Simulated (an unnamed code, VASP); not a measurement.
## One calculation of MgAl6N8, two programs

```
Al N Mg
1.0
    -3.11000   -5.38668    0.00000
     4.66500   -2.69334    0.00000
     0.00000    0.00000    4.98000
Al N Mg
6 8 1
Direct
  0.49389 0.67562 0.99785
  0.23706 0.15879 0.99938
  0.24438 0.82436 0.50188
  0.99991 0.66388 0.00015
  0.00429 0.37290 0.53981
  0.76011 0.81816 0.49790
  0.50063 0.77813 0.34892
  0.47467 0.34127 0.97914
  0.12068 0.11342 0.35683
  0.24201 0.83457 0.86947
  0.00518 0.65439 0.37013
  0.00656 0.34165 0.88802
  0.89271 0.10908 0.36441
  0.75064 0.80063 0.86142
  0.73986 0.15487 0.99601
```

Alike in both runs: functional PBE; k mesh 2 × 2 × 2; occupations fermi-dirac, width 0.05 eV; no spin polarisation.

The unnamed code relaxed the structure, and its values are those at the end. VASP's run is a single point on that final structure, the one shown.

|  | VASP | unnamed code |
| --- | --- | --- |
| version | VASP 6.6.1 | unnamed code |
| potentials or method | VASP PAW PBE potentials, release 64 (Al, N, Mg_sv), cutoff 520 eV | scalar-relativistic, plane waves, PAW |
| valence electrons in the cell | 68 | 68 |

The unnamed code gave:

- rms of the force components (eV/Å): 0.009

Task: What did VASP give for the same quantities?

Result: rms of the force components (eV/Å): 0.027.

The k mesh is coarse, so the values compare programs but aren't converged. Noted on VASP's run: the cutoff is short for stress, so the pressure is rough.

Checking the settings:

There is a fault in the input of the VASP run above. ENCUT = 520 eV leaves little margin over the default cutoff (ENMAX) of the Mg_sv potential. An incomplete basis shows most in the stress, where it acts as a false pressure (Pulay stress), and so also in a relaxed cell. The usual choice for stresses is about 1.3 times the largest ENMAX.

So the calculation was run again with this line in the INCAR, and nothing else changed:

```
ENCUT = 650
```

|  | first run | second run |
| --- | --- | --- |
| pressure (GPa) | 18.94 | 18.99 |
| largest force on an atom (eV/Å) | 0.120 | 0.120 |

Here the values hardly move, which could only be known by checking.

Both runs used VASP 6.6.1, the later one in a build with local bug fixes that don't change this comparison.

Command lines:

- VASP: `mpirun -np 1 vasp_std > vasp.out`
- unnamed code: `dft run input.yaml --threads 1 --pin off --max-ram 3072MiB --backend cpu --events-out ev --progress --plain --runs-dir out`
